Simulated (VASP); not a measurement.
# Ti(0001) over its thickness, part 3 of 8 (continued)

Aim: follow surface energy, work function and relaxation of Ti(0001) with the number of layers.

VASP 6.6.1; PBE; plane waves and PAW (Ti).

So far. Step 4 (Relaxing the slab, layers 4): The run ended after 10 ionic steps, 0.129 eV below its first step, once the forces on the free atoms met EDIFFG = -0.01. Step 5 (The vacuum level, layers 4): The vacuum level lies 4.43 eV above the Fermi level at the upper face; both faces agree, as the slab has next to no dipole.

## Step 7: The vacuum level, layers 5

Changes to INCAR since step 6:

```diff
@@ -16,7 +16,6 @@
 KPAR = 4
-IBRION = 2
-NSW = 50
-ISIF = 2
-EDIFFG = -0.01
-POTIM = 0.4
-MAXMIX = 40
+IDIPOL = 3
+LDIPOL = .TRUE.
+DIPOL = 0.5 0.5 0.5
+LVHAR = .TRUE.
+LVACPOTAV = .TRUE.
```

Input file POSCAR:

```
Ti
1.0
    2.9247316052      0.0000000000      0.0000000000
    1.4623658026      2.5328918694      0.0000000000
    0.0000000000      0.0000000000     24.2490246046
Ti
5
Direct
    0.0000000000      0.0000000000      0.3141208126
    0.6666666700      0.6666666700      0.4022965920
    0.0000000000      0.0000000000      0.5000000000
    0.6666666700      0.6666666700      0.5977034080
    0.0000000000      0.0000000000      0.6858791874
```

KPOINTS is that of step 6.

Run with:

```sh
> mpirun -np 4 vasp_std
```

The log of the run:

```text
[... set-up lines as in an earlier step ...]
 entering main loop
       N       E                     dE             d eps       ncg     rms          rms(c)
DAV:   1     0.675043006541E+02    0.67504E+02   -0.49650E+03   864   0.666E+02
DAV:   2    -0.340988420177E+02   -0.10160E+03   -0.96833E+02   992   0.175E+02
DAV:   3    -0.434408382339E+02   -0.93420E+01   -0.89365E+01  1328   0.528E+01
DAV:   4    -0.438062702718E+02   -0.36543E+00   -0.36098E+00  1312   0.125E+01
[...]
RMM:  27    -0.370102935998E+02   -0.42778E-05   -0.66791E-07   733   0.575E-03    0.113E-03
RMM:  28    -0.370102948175E+02   -0.12177E-05   -0.21604E-07   624   0.230E-03    0.111E-03
RMM:  29    -0.370102950028E+02   -0.18528E-06   -0.16538E-07   664   0.267E-03
 [... a notice as in an earlier step ...]

   1 F= -.37010295E+02 E0= -.37010384E+02  d E =0.265587E-03
```

Run time: 25 s. Hardware: 4 MPI ranks; peak memory 0.66 GiB.

Parts of OUTCAR (step 7):

```text
  Total       -0.5963287     -0.5963287      0.0111739      0.0000000     -0.0000000      0.0000000
  in kB       -5.3186249     -5.3186249      0.0996590      0.0000000     -0.0000000      0.0000000
  external PRESSURE =      -3.5125302 kB  Pullay stress =       0.0000000 kB

 POSITION                                       TOTAL-FORCE (eV/Angst)
 -----------------------------------------------------------------------------------
      0.00000      0.00000      7.61712         0.000000      0.000000     -0.001506
      2.92473      1.68859      9.75530        -0.000000     -0.000000     -0.000478
      0.00000      0.00000     12.12451         0.000000      0.000000      0.000000
      2.92473      1.68859     14.49372        -0.000000     -0.000000      0.000478
      0.00000      0.00000     16.63190         0.000000      0.000000      0.001506
 -----------------------------------------------------------------------------------
    total drift:                                0.000000      0.000000      0.000000

  FREE ENERGIE OF THE ION-ELECTRON SYSTEM (eV)
  ---------------------------------------------------
  free  energy   TOTEN  =       -37.0102950028 eV

  energy  without entropy=      -37.0105605898  energy(sigma->0) =      -37.01038353

[... 2 parts as in an earlier step ...]

[... 1 further part left out ...]
[key lines of the parts left out:]
E-fermi :  -0.6952
```

The vacuum level lies 4.44 eV above the Fermi level at the upper face; both faces agree, as the slab has next to no dipole.

The program found no field-free point at its default tolerance, but its printed level agrees with the flat part of the planar average.

## Step 8: Surface relaxation, layers 6

System of this step: Ti(0001). The cell holds 6 atoms: 6 Ti. Its edges and angles: a = 2.925 Å, b = 2.925 Å, c = 26.561 Å, α = 90.0°, β = 90.0°, γ = 60.0°. It derives from Ti. 6 layers of hcp Ti, cut at this functional's lattice. Vacuum lies along c.

Input file INCAR:

```
SYSTEM = Ti
PREC = Normal
ENCUT = 320
EDIFF = 1E-06
NELM = 120
ISMEAR = 1
SIGMA = 0.15
LREAL = .FALSE.
ALGO = Fast
GGA = PE
NBANDS = 18
LASPH = .TRUE.
LORBIT = 11
LWAVE = .FALSE.
LCHARG = .FALSE.
KPAR = 4
IBRION = 2
NSW = 50
ISIF = 2
EDIFFG = -0.01
POTIM = 0.4
MAXMIX = 40
```

Input file POSCAR:

```
Ti
1.0
    2.9247316052      0.0000000000      0.0000000000
    1.4623658026      2.5328918694      0.0000000000
    0.0000000000      0.0000000000     26.5612807557
Ti
6
Direct
    0.6666666700      0.6666666700      0.2823659000
    0.0000000000      0.0000000000      0.3694195400
    0.6666666700      0.6666666700      0.4564731800
    0.0000000000      0.0000000000      0.5435268200
    0.6666666700      0.6666666700      0.6305804600
    0.0000000000      0.0000000000      0.7176341000
```

KPOINTS is that of step 7.

Run with:

```sh
> mpirun -np 4 vasp_std
```

The log of the run:

```text
[banner, memory and clock lines left out]
running    4 mpi-ranks, on    1 nodes
[...]
LDA part: xc-table for (Slater+PW92), standard interpolation
 POSCAR, INCAR and KPOINTS ok, starting setup
[...]
entering main loop
       N       E                     dE             d eps       ncg     rms          rms(c)
DAV:   1     0.809697506809E+02    0.80970E+02   -0.60349E+03   972   0.727E+02
DAV:   2    -0.396663599002E+02   -0.12064E+03   -0.11610E+03  1068   0.188E+02
DAV:   3    -0.525100261163E+02   -0.12844E+02   -0.12210E+02  1536   0.575E+01
DAV:   4    -0.531151624462E+02   -0.60514E+00   -0.58937E+00  1576   0.142E+01
[...]
RMM:  37    -0.446459160938E+02   -0.37280E-05    0.84972E-06   816   0.919E-03    0.108E-02
RMM:  38    -0.446459138166E+02    0.22773E-05    0.11980E-06  1025   0.111E-02    0.208E-03
RMM:  39    -0.446459141598E+02   -0.34326E-06    0.79156E-06   641   0.555E-03
|                                                                             |
[...]
|     since the presence of unoccupied bands improves wavefunction            |
|     prediction and helps to suppress 'band-crossings'.                      |
|                                                                             |

   1 F= -.44645914E+02 E0= -.44647301E+02  d E =-.446459E+02
[...]
|     Your highest band is occupied at some k-points! Unless you are          |
[... from here on, the cycles between the ionic steps are left out ...]
   2 F= -.44696625E+02 E0= -.44698647E+02  d E =-.507113E-01
[...]
|     Your highest band is occupied at some k-points! Unless you are          |
   3 F= -.44754725E+02 E0= -.44756597E+02  d E =-.108811E+00
   4 F= -.44757163E+02 E0= -.44758974E+02  d E =-.111249E+00
   5 F= -.44757329E+02 E0= -.44759148E+02  d E =-.111415E+00
   6 F= -.44757729E+02 E0= -.44759555E+02  d E =-.400346E-03
   7 F= -.44758786E+02 E0= -.44760628E+02  d E =-.145673E-02
   8 F= -.44760254E+02 E0= -.44762134E+02  d E =-.292489E-02
   9 F= -.44760534E+02 E0= -.44762515E+02  d E =-.320479E-02
  10 F= -.44760851E+02 E0= -.44762781E+02  d E =-.352175E-02
  11 F= -.44760829E+02 E0= -.44762791E+02  d E =0.214490E-04
  12 F= -.44760933E+02 E0= -.44762878E+02  d E =-.828666E-04
[...]
reached required accuracy - stopping structural energy minimisation
```

It took 2.1 min on 4 MPI ranks; peak memory 0.81 GiB.

Parts of OUTCAR (step 8):

```text
  Total       -0.4003045     -0.4003045     -0.0343331     -0.0000000      0.0000000     -0.0000000
  in kB       -3.2594882     -3.2594882     -0.2795582     -0.0000000      0.0000000     -0.0000000
  external PRESSURE =      -2.2661782 kB  Pullay stress =       0.0000000 kB

 POSITION                                       TOTAL-FORCE (eV/Angst)
 -----------------------------------------------------------------------------------
      2.92473      1.68859      7.62047         0.000000      0.000000      0.002333
      0.00000      0.00000      9.76287         0.000000     -0.000000     -0.001617
      2.92473      1.68859     12.14422         0.000000      0.000000      0.004899
      0.00000      0.00000     14.41706        -0.000000     -0.000000     -0.004899
      2.92473      1.68859     16.79841        -0.000000     -0.000000      0.001617
      0.00000      0.00000     18.94081        -0.000000     -0.000000     -0.002333
 -----------------------------------------------------------------------------------
    total drift:                                0.000001      0.000000      0.000006

  FREE ENERGIE OF THE ION-ELECTRON SYSTEM (eV)
  ---------------------------------------------------
  free  energy   TOTEN  =       -44.7609334076 eV

  energy  without entropy=      -44.7667685142  energy(sigma->0) =      -44.76287844

[... 1 part as in an earlier step ...]

[... 3 further parts left out ...]
[key lines of the parts left out:]
E-fermi :  -0.3323
```

The steps of the relaxation:

| step | energy less that of the first step (eV) | largest force (eV/Å) |
| --- | --- | --- |
| 1 | 0.0000 | 0.6400 |
| 2 | -0.0507 | 0.4862 |
| 3 | -0.1088 | 0.1687 |
| 4 | -0.1112 | 0.0702 |
| 5 | -0.1114 | 0.0440 |
| 6 | -0.1118 | 0.0401 |
| 7 | -0.1129 | 0.0330 |
| 8 | -0.1143 | 0.0260 |
| 9 | -0.1146 | 0.0357 |
| 10 | -0.1149 | 0.0177 |
| 11 | -0.1149 | 0.0249 |
| 12 | -0.1150 | 0.0049 |

The atoms that moved most (Å):

| atom | dx | dy | dz | length |
| --- | --- | --- | --- | --- |
| Ti6 | 0.000 | 0.000 | -0.120 | 0.120 |
| Ti1 | 0.000 | 0.000 | 0.120 | 0.120 |
| Ti5 | 0.000 | 0.000 | 0.049 | 0.049 |
| Ti2 | 0.000 | 0.000 | -0.049 | 0.049 |
| Ti3 | 0.000 | 0.000 | 0.020 | 0.020 |
| Ti4 | 0.000 | 0.000 | -0.020 | 0.020 |

Final coordinates:

```xyz
6
Lattice="2.9247 0.0000 0.0000 1.4624 2.5329 0.0000 0.0000 0.0000 26.5613" Properties=species:S:1:pos:R:3
Ti    2.9247    1.6886    7.6205
Ti    0.0000    0.0000    9.7629
Ti    2.9247    1.6886   12.1442
Ti    0.0000    0.0000   14.4171
Ti    2.9247    1.6886   16.7984
Ti    0.0000    0.0000   18.9408
```

The run ended after 12 ionic steps, 0.115 eV below its first step, once the forces on the free atoms met EDIFFG = -0.01.

The program warns that the highest band is occupied in this run, so too few bands may distort its numbers.

## Step 9: The vacuum level, layers 6

Changes to INCAR since step 8:

```diff
@@ -16,7 +16,6 @@
 KPAR = 4
-IBRION = 2
-NSW = 50
-ISIF = 2
-EDIFFG = -0.01
-POTIM = 0.4
-MAXMIX = 40
+IDIPOL = 3
+LDIPOL = .TRUE.
+DIPOL = 0.5 0.5 0.5
+LVHAR = .TRUE.
+LVACPOTAV = .TRUE.
```

Input file POSCAR:

```
Ti
1.0
    2.9247316052      0.0000000000      0.0000000000
    1.4623658026      2.5328918694      0.0000000000
    0.0000000000      0.0000000000     26.5612807557
Ti
6
Direct
    0.6666666700      0.6666666700      0.2869015223
    0.0000000000      0.0000000000      0.3675603707
    0.6666666700      0.6666666700      0.4572150763
    0.0000000000      0.0000000000      0.5427849237
    0.6666666700      0.6666666700      0.6324396293
    0.0000000000      0.0000000000      0.7130984777
```

KPOINTS is that of step 8.

Run with:

```sh
> mpirun -np 4 vasp_std
```

The log of the run:

```text
[... set-up lines as in an earlier step ...]
 entering main loop
       N       E                     dE             d eps       ncg     rms          rms(c)
DAV:   1     0.832655023353E+02    0.83266E+02   -0.60582E+03   972   0.728E+02
DAV:   2    -0.388536959205E+02   -0.12212E+03   -0.11729E+03  1050   0.189E+02
DAV:   3    -0.520469771340E+02   -0.13193E+02   -0.12605E+02  1472   0.583E+01
DAV:   4    -0.527278954832E+02   -0.68092E+00   -0.65516E+00  1584   0.151E+01
[...]
RMM:  61    -0.447591061689E+02   -0.11973E-05   -0.11869E-05   259   0.111E-03    0.239E-03
RMM:  62    -0.447591071962E+02   -0.10273E-05   -0.10284E-05   245   0.109E-03    0.240E-03
RMM:  63    -0.447591080575E+02   -0.86137E-06   -0.86304E-06   240   0.108E-03
 [... a notice as in an earlier step ...]

 [... a notice as in an earlier step ...]

   1 F= -.44759108E+02 E0= -.44760998E+02  d E =0.566878E-02
```

It took 55 s on 4 MPI ranks; peak memory 0.71 GiB; 3.6 min of CPU time.

OUTCAR, selected parts (step 9):

```text
  Total       -0.3841578     -0.3841578     -0.0294597      0.0000000      0.0000000      0.0000000
  in kB       -3.1280130     -3.1280130     -0.2398763      0.0000000      0.0000000      0.0000000
  external PRESSURE =      -2.1653007 kB  Pullay stress =       0.0000000 kB

 POSITION                                       TOTAL-FORCE (eV/Angst)
 -----------------------------------------------------------------------------------
      2.92473      1.68859      7.62047        -0.000000     -0.000000      0.000898
      0.00000      0.00000      9.76287        -0.000000     -0.000000      0.003001
      2.92473      1.68859     12.14422         0.000000      0.000000      0.003113
      0.00000      0.00000     14.41706        -0.000000     -0.000000     -0.003113
      2.92473      1.68859     16.79841         0.000000      0.000000     -0.003001
      0.00000      0.00000     18.94081         0.000000      0.000000     -0.000898
 -----------------------------------------------------------------------------------
    total drift:                                0.000001      0.000000      0.000002

  FREE ENERGIE OF THE ION-ELECTRON SYSTEM (eV)
  ---------------------------------------------------
  free  energy   TOTEN  =       -44.7591080575 eV

  energy  without entropy=      -44.7647768384  energy(sigma->0) =      -44.76099765

[... 2 parts as in an earlier step ...]

[... 1 further part left out ...]
[key lines of the parts left out:]
E-fermi :  -0.3261
```

The program warns that the highest band is occupied in this run, so too few bands may distort its numbers.

The vacuum level lies 4.37 eV above the Fermi level at the upper face; both faces agree, as the slab has next to no dipole.

The program found no field-free point at its default tolerance, but its printed level agrees with the flat part of the planar average.

## Rerun: too few bands

The log of the relaxation in step 8 has this warning:

```text
|               ----> ADVICE to this user running VASP <----                  |
|     Your highest band is occupied at some k-points! Unless you are          |
|     performing a calculation for an insulator or semiconductor, without     |
|     unoccupied bands, you have included TOO FEW BANDS!! Please increase     |
|     the parameter NBANDS in file INCAR to ensure that the highest band      |
|     is unoccupied at all k-points. It is always recommended to include      |
|     a few unoccupied bands to accelerate the convergence of                 |
|     molecular-dynamics runs (even for insulators or semiconductors),        |
|     since the presence of unoccupied bands improves wavefunction            |
|     prediction and helps to suppress 'band-crossings'.                      |
```

With 18 bands, the top one holds electrons at some k points. With no empty band above it, the run can't tell whether further states should hold some too. If they should, the Fermi level and all that follows from it are off.

The rerun has more bands. Changes to INCAR:

```diff
-NBANDS = 18
+NBANDS = 40
```

The runs side by side:

| run | bands | energy (eV) | Fermi energy (eV) | wall time |
| --- | --- | --- | --- | --- |
| first run | 18 | -44.7629 | -0.332 | 2.1 min |
| the same again | 18 | -44.7629 | -0.332 | 55 s |
| test | 32 | -44.7629 | -0.332 | 57 s |
| rerun | 40 | -44.7629 | -0.332 | 58 s |

The last two rows agree within 0.001 eV, so these results are converged in this setting to about that. The warning on the bands is gone from the rerun's log. The first run was on 4 MPI ranks of Intel Xeon Platinum 8259CL at 2.50GHz (Skylake/Cascade Lake), shared host. The new runs used another build of VASP 6.6.1, on 4 MPI ranks of AMD EPYC (Zen 5) in a virtual machine, shared host.

The tabulated results hardly change.

## A check: too few bands

The log of the work-function run in step 9 has this warning:

```text
|               ----> ADVICE to this user running VASP <----                  |
|     Your highest band is occupied at some k-points! Unless you are          |
|     performing a calculation for an insulator or semiconductor, without     |
|     unoccupied bands, you have included TOO FEW BANDS!! Please increase     |
|     the parameter NBANDS in file INCAR to ensure that the highest band      |
|     is unoccupied at all k-points. It is always recommended to include      |
|     a few unoccupied bands to accelerate the convergence of                 |
|     molecular-dynamics runs (even for insulators or semiconductors),        |
|     since the presence of unoccupied bands improves wavefunction            |
|     prediction and helps to suppress 'band-crossings'.                      |
```

With 18 bands, the top one holds electrons at some k points. With no empty band above it, the run can't tell whether further states should hold some too. If they should, the Fermi level and all that follows from it are off.

The log of the same run has this warning:

```text
|     Did not find any points to average over, which means that no vacuum     |
|     field-free region was found. Please increase the size of  your cell     |
|     in the dimension of the dipole correction to obtain accurate            |
|     workfunction values.                                                    |
```

Levels are measured from the potential in the vacuum, so it has to be flat there. Widening the vacuum shows whether it was wide enough.

The rerun has more bands and has 16 Å more vacuum, with the slab unchanged. Changes to INCAR:

```diff
-NBANDS = 18
+NBANDS = 40
```

Before and after:

| run | bands | cell height (Å) | work function, upper face (eV) | wall time |
| --- | --- | --- | --- | --- |
| first run | 18 | 26.6 | 4.368 | 55 s |
| the same again | 18 | 26.6 | 4.368 | 44 s |
| test | 32 | 34.6 | 4.382 | 44 s |
| rerun | 40 | 42.6 | 4.382 | 47 s |

The last two rows agree within 0.001 eV, so these results are converged in these settings to about that. The warning on the bands is gone from the rerun's log. The warning on the vacuum is gone from the rerun's log. The first run was on 4 MPI ranks of Intel Xeon Platinum 8259CL at 2.50GHz (Skylake/Cascade Lake), shared host. The new runs used another build of VASP 6.6.1, on 4 MPI ranks of AMD EPYC (Zen 4) in a virtual machine, shared host.

The work function at the upper face goes from 4.368 to 4.382 eV (+0.3 %). The other numbers above are still those of the first settings.

[end of part 3 of 8]

[Lines on the potential files, build, host, timing and source positions are cut from VASP's logs without a mark.]

[Logs are printed without paths, hosts, clocks, repeated set-up lines and the standing remarks that a program may print on its own settings, such as how far it seeks lower states.]

[Hosts, paths, dates, database ids (printed as entryN), source tags and the programs' standing remarks are cut or masked in the printed files.]

[Runs that stopped without an error message from VASP are left out.]

[In band tables of VASP the shares of atoms and orbitals are scaled to a sum of 1 inside the atoms' spheres.]
